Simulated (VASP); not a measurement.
# Driving VASP from ASE on ZnCu, part 2 of 3

Do ASE scripts that read ZnCu from different structure formats give one answer, and do several routes find one equilibrium volume? All runs use LDA. Left out of this account: 1 further run (fields: a reference on another mesh). The start is a cell from a database of measured crystal structures.

VASP 6.6.1, plane waves and PAW; the level of theory is named at each step.

So far. Step 2 (Self-consistent run (LDA, through ASE)): The pressure is -9.66 GPa and the largest force 0.000 eV/Å, so the cell is not at a minimum at these settings. Step 3 (Total energy, forces and stress (LDA, through ASE)): The energy lies +4.89 meV an atom from the first script, on another mesh.

## (4) Relaxing cell and atoms (LDA, through ASE)

Level of this step: LDA; plane waves and PAW (Zn, Cu) (VASP).

The start need not lie at this functional's minimum. ISIF = 3 frees volume, shape and positions, and EDIFFG sets the threshold on forces and stress at which the search stops.

run.py reads:

```python
import numpy as np
from ase.calculators.vasp import Vasp
from ase import Atoms

atoms = Atoms(['Zn', 'Cu'],
              cell=[[2.945, 0.0, 0.0], [0.0, 2.945, 0.0], [0.0, 0.0, 2.945]],
              scaled_positions=[[0.5, 0.5, 0.5], [0.0, 0.0, 0.0]],
              pbc=True)

calc = Vasp(
    xc='lda',
    pp='LDA',
    prec='Accurate',
    encut=400,
    ediff=1e-06,
    nelm=100,
    ismear=-1,
    sigma=0.05,
    lreal=False,
    algo='Normal',
    nbands=17,
    lasph=True,
    lorbit=11,
    lwave=False,
    lcharg=False,
    kpar=2,
    ibrion=2,
    nsw=60,
    isif=3,
    ediffg=-0.01,
    pp_version='64',
    setups={'Zn': '', 'Cu': ''},
    kpts=(13, 13, 13),
    gamma=True,
    txt='vasp.out',
)
atoms.calc = calc

print("energy (eV):", round(atoms.get_potential_energy(), 6))
print("Fermi level (eV):", round(calc.get_fermi_level(), 4))
print("forces (eV/A):")
print(np.round(atoms.get_forces(), 4))
print("stress (GPa, Voigt, tension positive):", np.round(atoms.get_stress() * 160.21766, 3))
print("cell (A, degrees):", np.round(atoms.cell.cellpar(), 4))
print("volume (A^3):", round(atoms.get_volume(), 4))
print("positions:")
print(np.round(atoms.get_scaled_positions(), 5))
```

Potentials, in the order of the species: Zn and Cu (LDA family, release 64).

Started as:

```
$ export ASE_VASP_COMMAND="mpirun -np 2 vasp_std"
$ python run.py
```

Output:

```text
energy (eV): -6.801504
Fermi level (eV): 6.0615
forces (eV/A):
[[ 0. -0.  0.]
 [-0.  0.  0.]]
stress (GPa, Voigt, tension positive): [ 0.005  0.005  0.005  0.    -0.     0.   ]
cell (A, degrees): [ 2.8731  2.8731  2.8731 90.     90.     90.    ]
volume (A^3): 23.7154
positions:
[[0.5 0.5 0.5]
 [0.  0.  0. ]]
```

The job ended after 24 s (2 MPI ranks of Intel Xeon 6975P-C (Granite Rapids), shared host; peak memory 0.27 GiB; 43 s of CPU time).

ASE turned this into the INCAR:

```
ENCUT = 400.000000
SIGMA = 0.050000
EDIFF = 1.00e-06
EDIFFG = -1.00e-02
ALGO = Normal
PREC = Accurate
IBRION = 2
ISIF = 3
ISMEAR = -1
KPAR = 2
LORBIT = 11
NBANDS = 17
NELM = 100
NSW = 60
LASPH = .TRUE.
LCHARG = .FALSE.
LWAVE = .FALSE.
LREAL = .FALSE.
```

The KPOINTS that ASE wrote:

```
KPOINTS created by Atomic Simulation Environment
0
Gamma
13 13 13
0 0 0
```

vasp.out:

```text
[... set-up lines as in an earlier step ...]
 entering main loop
       N       E                     dE             d eps       ncg     rms          rms(c)
[... 12 cycles as in an earlier step ...]
   1 F= -.67431226E+01 E0= -.67402057E+01  d E =-.674312E+01
 curvature:   0.00 expect dE= 0.000E+00 dE for cont linesearch  0.000E+00
 trial: gam= 0.00000 g(F)=  0.000E+00 g(S)=  0.172E+00 ort = 0.000E+00 (trialstep = 0.100E+01)
 search vector abs. value=  0.172E+00
 bond charge predicted
       N       E                     dE             d eps       ncg     rms          rms(c)
DAV:   1    -0.126165715225E+02   -0.58734E+01   -0.61625E+01  2931   0.167E+02    0.199E+01
DAV:   2    -0.938114340101E+01    0.32354E+01   -0.47013E+01  2959   0.184E+02    0.896E+00
DAV:   3    -0.696712933763E+01    0.24140E+01   -0.82275E+00  3027   0.207E+02    0.323E+00
DAV:   4    -0.684972871339E+01    0.11740E+00   -0.64768E-01  3263   0.127E+01    0.181E+00
DAV:   5    -0.678741201563E+01    0.62317E-01   -0.27699E-02  4258   0.400E+00    0.250E-01
DAV:   6    -0.678700041496E+01    0.41160E-03   -0.67463E-03  3713   0.187E+00    0.115E-01
DAV:   7    -0.678694238395E+01    0.58031E-04   -0.61362E-04  4283   0.778E-01    0.130E-02
DAV:   8    -0.678694111020E+01    0.12737E-05   -0.36081E-05  4266   0.185E-01    0.976E-03
DAV:   9    -0.678694133398E+01   -0.22378E-06   -0.58070E-06  3032   0.585E-02
   2 F= -.67869413E+01 E0= -.67843806E+01  d E =-.438188E-01
[...]
3 F= -.68042589E+01 E0= -.68015308E+01  d E =-.611363E-01
[...]
4 F= -.68042369E+01 E0= -.68015028E+01  d E =-.611143E-01
 curvature:  -0.33 expect dE=-0.134E-04 dE for cont linesearch -0.134E-04
 ZBRENT: accuracy reached
 trial: gam=-0.01516 g(F)=  0.104E-65 g(S)=  0.407E-04 ort = 0.264E-02 (trialstep = 0.932E+00)
 search vector abs. value=  0.974E-08
 bond charge predicted
       N       E                     dE             d eps       ncg     rms          rms(c)
DAV:   1    -0.680423793223E+01   -0.11352E-05   -0.34921E-06  2787   0.440E-02    0.403E-03
DAV:   2    -0.680423774840E+01    0.18383E-06   -0.19093E-06  1519   0.361E-02
   5 F= -.68042377E+01 E0= -.68015037E+01  d E =-.883063E-06
 trial-energy change:   -0.000001  1 .order   -0.000000   -0.000001   -0.000000
 step:   0.9613(harm=  0.9613)  dis= 0.00000  next Energy=    -6.804237 (dE=-0.301E-06)
 reached required accuracy - stopping structural energy minimisation
```

OUTCAR, selected parts (step 4):

```text
The static configuration has the point symmetry O_h .

 Found     84 irreducible k-points:

   NELECT =      23.0000    total number of electrons

 E-fermi :   6.0615

 k-point     1 :       0.0000    0.0000    0.0000
  band No.  band energies     occupation
    ...
      7       2.2214      2.00000
      8       2.2214      2.00000
      9       3.1421      2.00000
     10       3.1421      2.00000
     11       3.1421      2.00000
     12      12.4928      0.00000
     13      12.4928      0.00000
     14      12.4928      0.00000
     15      17.9232      0.00000
     16      17.9232      0.00000
    ...

 k-point     2 :       0.0769    0.0000    0.0000
  band No.  band energies     occupation
    ...
      7       2.2122      2.00000
      8       2.2326      2.00000
      9       3.1001      2.00000
     10       3.1001      2.00000
     11       3.1366      2.00000
     12      11.4815      0.00000
     13      12.6690      0.00000
     14      12.6690      0.00000
     15      17.9800      0.00000
     16      18.5099      0.00000
    ...

  Total       -0.0007349     -0.0007349     -0.0007349     -0.0000000     -0.0000000      0.0000000
  in kB       -0.0496477     -0.0496477     -0.0496477     -0.0000000     -0.0000000      0.0000000
  external PRESSURE =      -0.0496477 kB  Pullay stress =       0.0000000 kB

  energy-cutoff  :      400.00
  volume of cell :       23.72
      direct lattice vectors                 reciprocal lattice vectors
     2.873052000  0.000000000 -0.000000000     0.348061922 -0.000000000 -0.000000000
     0.000000000  2.873052000  0.000000000    -0.000000000  0.348061922 -0.000000000
     0.000000000  0.000000000  2.873052000     0.000000000 -0.000000000  0.348061922

 POSITION                                       TOTAL-FORCE (eV/Angst)
 -----------------------------------------------------------------------------------
      1.43653      1.43653      1.43653         0.000000     -0.000000      0.000000
      0.00000      2.87305      2.87305        -0.000000      0.000000      0.000000
 -----------------------------------------------------------------------------------
    total drift:                               -0.000000      0.000000     -0.000000

  FREE ENERGIE OF THE ION-ELECTRON SYSTEM (eV)
  ---------------------------------------------------
  free  energy   TOTEN  =        -6.8042377484 eV

  energy  without entropy=       -6.7987695555  energy(sigma->0) =       -6.80150365

 reached required accuracy - stopping structural energy minimisation

 total charge
# of ion       s       p       d       tot
------------------------------------------
    1        0.607   0.589   9.748  10.944
    2        0.453   0.437   9.193  10.083
--------------------------------------------------
tot          1.060   1.026  18.941  21.027

[... 7 parts as in an earlier step ...]

[... 5 further parts left out ...]
```

The run keeps the 48 symmetry operations of its start, so it cannot find a distortion of lower symmetry.

The steps of the relaxation:

| step | energy less that of the first step (eV) | largest force (eV/Å) | pressure (GPa) | volume (Å³) |
| --- | --- | --- | --- | --- |
| 1 | 0.0000 | 0.0000 | -9.66 | 25.54 |
| 2 | -0.0438 | 0.0000 | 6.25 | 22.80 |
| 3 | -0.0611 | 0.0000 | 0.19 | 23.68 |
| 4 | -0.0611 | 0.0000 | -0.16 | 23.72 |
| 5 | -0.0611 | 0.0000 | -0.01 | 23.72 |

| conventional cell, symmetrised | before | after | change |
| --- | --- | --- | --- |
| a (Å) | 2.945 | 2.873 | -2.4 % |
| b (Å) | 2.945 | 2.873 | -2.4 % |
| c (Å) | 2.945 | 2.873 | -2.4 % |
| volume (Å³/atom) | 12.77 | 11.86 | -7.2 % |

Final coordinates:

```xyz
2
Lattice="2.8731 0.0000 0.0000 0.0000 2.8731 0.0000 0.0000 0.0000 2.8731" Properties=species:S:1:pos:R:3 pbc="T T T"
Zn    1.4365    1.4365    1.4365
Cu    0.0000    0.0000    0.0000
```

Numbers from this step:

| Item | Value |
| --- | --- |
| irreducible k-points | 84 |
| free energy (TOTEN) | -6.804 eV |
| energy at zero smearing | -6.802 eV |
| Fermi energy | 6.061 eV |
| pressure | -0.004965 GPa |
| SCF cycles over all ionic steps | 37 |

It ends with forces that vanish by symmetry and a pressure of 0.00 GPa.

## (5) Equation of state by an ASE loop (LDA)

An ASE loop scales the volume and fits the energies, which gives the bulk modulus from energies alone.

run.py reads:

```python
import numpy as np
from ase.calculators.vasp import Vasp
from ase.io import read
from ase.eos import EquationOfState
from ase.units import GPa

atoms = read('structure.vasp')

calc = Vasp(
    xc='lda',
    pp='LDA',
    prec='Accurate',
    encut=400,
    ediff=1e-06,
    nelm=100,
    ismear=-1,
    sigma=0.05,
    lreal=False,
    algo='Normal',
    nbands=17,
    lasph=True,
    lorbit=11,
    lwave=False,
    lcharg=False,
    kpar=2,
    isif=2,
    pp_version='64',
    setups={'Zn': '', 'Cu': ''},
    kpts=(13, 13, 13),
    gamma=True,
    txt='vasp.out',
)
atoms.calc = calc

cell, volumes, energies = atoms.get_cell(), [], []
for x in [0.94, 0.96, 0.98, 1.0, 1.02, 1.04, 1.06]:
    atoms.set_cell(cell * x ** (1 / 3), scale_atoms=True)
    volumes.append(atoms.get_volume())
    energies.append(atoms.get_potential_energy())
    print(f"{x:.2f}  V = {volumes[-1]:.4f} A^3  E = {energies[-1]:.6f} eV")
v0, e0, b0 = EquationOfState(volumes, energies, eos="birchmurnaghan").fit()
print(f"V0 = {v0:.4f} A^3  E0 = {e0:.6f} eV  B0 = {b0 / GPa:.2f} GPa")
```

structure.vasp reads:

```
ZnCu
1.0
    2.9450000000      0.0000000000      0.0000000000
    0.0000000000      2.9450000000      0.0000000000
    0.0000000000      0.0000000000      2.9450000000
Zn Cu
1 1
Direct
    0.5000000000      0.5000000000      0.5000000000
    0.0000000000      0.0000000000      0.0000000000
```

Output:

```text
<dir> UserWarning: The minimum volume of your fit is not in your volumes.  You may not have a minimum in your dataset!
  warnings.warn(
0.94  V = 24.0095 A^3  E = -6.792298 eV
0.96  V = 24.5204 A^3  E = -6.783186 eV
0.98  V = 25.0312 A^3  E = -6.765429 eV
1.00  V = 25.5421 A^3  E = -6.740206 eV
1.02  V = 26.0529 A^3  E = -6.708270 eV
1.04  V = 26.5637 A^3  E = -6.670596 eV
1.06  V = 27.0746 A^3  E = -6.627821 eV
V0 = 23.7843 A^3  E0 = -6.793287 eV  B0 = 151.26 GPa
```

The job ended after 53 s (2 MPI ranks; peak memory 0.26 GiB).

ASE turned this into the INCAR:

```
ENCUT = 400.000000
SIGMA = 0.050000
EDIFF = 1.00e-06
ALGO = Normal
PREC = Accurate
ISIF = 2
ISMEAR = -1
KPAR = 2
LORBIT = 11
NBANDS = 17
NELM = 100
LASPH = .TRUE.
LCHARG = .FALSE.
LWAVE = .FALSE.
LREAL = .FALSE.
```

ASE turned this into the KPOINTS:

```
KPOINTS created by Atomic Simulation Environment
0
Gamma
13 13 13
0 0 0
```

vasp.out (the last of its runs):

```text
[banner, memory and clock lines left out]
running    2 mpi-ranks, on    1 nodes
 distrk:  each k-point on    1 cores,    2 groups
 distr:  one band on    1 cores,    1 groups

 POSCAR found type information on POSCAR ZnCu
 POSCAR found :  2 types and       2 ions
 LDA part: xc-table for (Slater(with rela. corr.)+CA(PZ))
 , standard interpolation
 POSCAR, INCAR and KPOINTS ok, starting setup
 FFT: planning ... GRIDC
 FFT: planning ... GRID_SOFT
 FFT: planning ... GRID
 WAVECAR not read
 WARNING: random wavefunctions but no delay for mixing, default for NELMDL
 entering main loop
       N       E                     dE             d eps       ncg     rms          rms(c)
DAV:   1     0.100856969968E+03    0.10086E+03   -0.96204E+03  2992   0.185E+03
DAV:   2    -0.438271824551E+01   -0.10524E+03   -0.10150E+03  2866   0.280E+02
DAV:   3    -0.772086364219E+01   -0.33381E+01   -0.33232E+01  3376   0.662E+01
DAV:   4    -0.774582846454E+01   -0.24965E-01   -0.24961E-01  3448   0.515E+00
DAV:   5    -0.774623978894E+01   -0.41132E-03   -0.41131E-03  3552   0.681E-01    0.929E+00
DAV:   6    -0.769488833820E+01    0.51351E-01   -0.16731E+01  3007   0.982E+01    0.643E+00
DAV:   7    -0.664367954096E+01    0.10512E+01   -0.36702E+00  3013   0.929E+01    0.200E+00
DAV:   8    -0.664063027459E+01    0.30493E-02   -0.17883E-01  3951   0.627E+00    0.113E+00
DAV:   9    -0.663072866330E+01    0.99016E-02   -0.15577E-02  3427   0.262E+00    0.504E-02
DAV:  10    -0.663071010507E+01    0.18558E-04   -0.56655E-04  4395   0.386E-01    0.372E-02
DAV:  11    -0.663071076124E+01   -0.65616E-06   -0.49467E-05  3324   0.204E-01    0.115E-02
DAV:  12    -0.663070952876E+01    0.12325E-05   -0.10320E-05  3205   0.820E-02    0.251E-03
DAV:  13    -0.663070947326E+01    0.55510E-07   -0.41851E-07  1639   0.130E-02
   1 F= -.66307095E+01 E0= -.66278207E+01  d E =-.577748E-02
```

From OUTCAR (step 5):

```text
   ENCUT  =  400.0 eV  29.40 Ry    5.42 a.u.   4.90  4.90  4.90*2*pi/ulx,y,z

   NELECT =      23.0000    total number of electrons

 E-fermi :   4.7288

 k-point     1 :       0.0000    0.0000    0.0000
  band No.  band energies     occupation
    ...
      7       1.3110      2.00000
      8       1.3110      2.00000
      9       2.0786      2.00000
     10       2.0786      2.00000
     11       2.0786      2.00000
     12      10.7207      0.00000
     13      10.7207      0.00000
     14      10.7207      0.00000
     15      15.7838      0.00000
     16      15.7838      0.00000
    ...

  Total       -2.5062624     -2.5062624     -2.5062624      0.0000000      0.0000000     -0.0000000
  in kB     -148.3116798   -148.3116798   -148.3116798      0.0000000      0.0000000     -0.0000000
  external PRESSURE =    -148.3116798 kB  Pullay stress =       0.0000000 kB

 POSITION                                       TOTAL-FORCE (eV/Angst)
 -----------------------------------------------------------------------------------
      1.50138      1.50138      1.50138         0.000000      0.000000      0.000000
      0.00000      0.00000      0.00000         0.000000      0.000000      0.000000
 -----------------------------------------------------------------------------------
    total drift:                               -0.000000      0.000000     -0.000000

  FREE ENERGIE OF THE ION-ELECTRON SYSTEM (eV)
  ---------------------------------------------------
  free  energy   TOTEN  =        -6.6307094733 eV

  energy  without entropy=       -6.6249319926  energy(sigma->0) =       -6.62782073

[... 4 parts as in an earlier step ...]

[... 12 further parts left out ...]
```

The minimum lies outside the volumes of the loop, so the fit is an extrapolation and is not used; the loop should be centred on a relaxed cell.

## Correction: the volumes don't enclose the minimum

The output of the script in step 5 has a warning from the fit:

```text
UserWarning: The minimum volume of your fit is not in your volumes.  You may not have a minimum in your dataset!
```

The volumes run from 24.01 to 27.07 Å³, and the fitted minimum lies outside them, so V0 and B0 are extrapolated. The series was run again and carried on in the same steps to smaller cells, 22 single points in all with the same INCAR and KPOINTS. As before, the given cell is only scaled. These are the seven round the lowest energy:

| volume (Å³) | energy (eV) |
| --- | --- |
| 22.4768 | -6.755026 |
| 22.9877 | -6.779670 |
| 23.4986 | -6.791557 |
| 24.0095 | -6.792298 |
| 24.5204 | -6.783185 |
| 25.0313 | -6.765425 |
| 25.5422 | -6.740197 |

A Birch-Murnaghan fit through them gives V0 = 23.79 Å³ and B0 = 151.5 GPa, where the first fit had 23.78 Å³ and 151.3 GPa. The inner five points alone give 23.79 Å³ and 151.5 GPa, which shows how firm the fit is. The first series took 53 s, and the extended one 88 s. The first run was on 2 MPI ranks of Intel Xeon 6975P-C (Granite Rapids), shared host. The new runs used another build of VASP 6.6.1, on 2 MPI ranks of AMD EPYC (Zen 4) in a virtual machine, shared host.

(Part 2 of 3 ends here.)

[Lines on the potential files, build, host, timing and source positions are cut from VASP's logs without a mark.]

[Logs are printed without paths, hosts, clocks, repeated set-up lines and the standing remarks that a program may print on its own settings, such as how far it seeks lower states.]

[Hosts, paths, dates, database ids (printed as entryN), source tags and the programs' standing remarks are cut or masked in the printed files.]
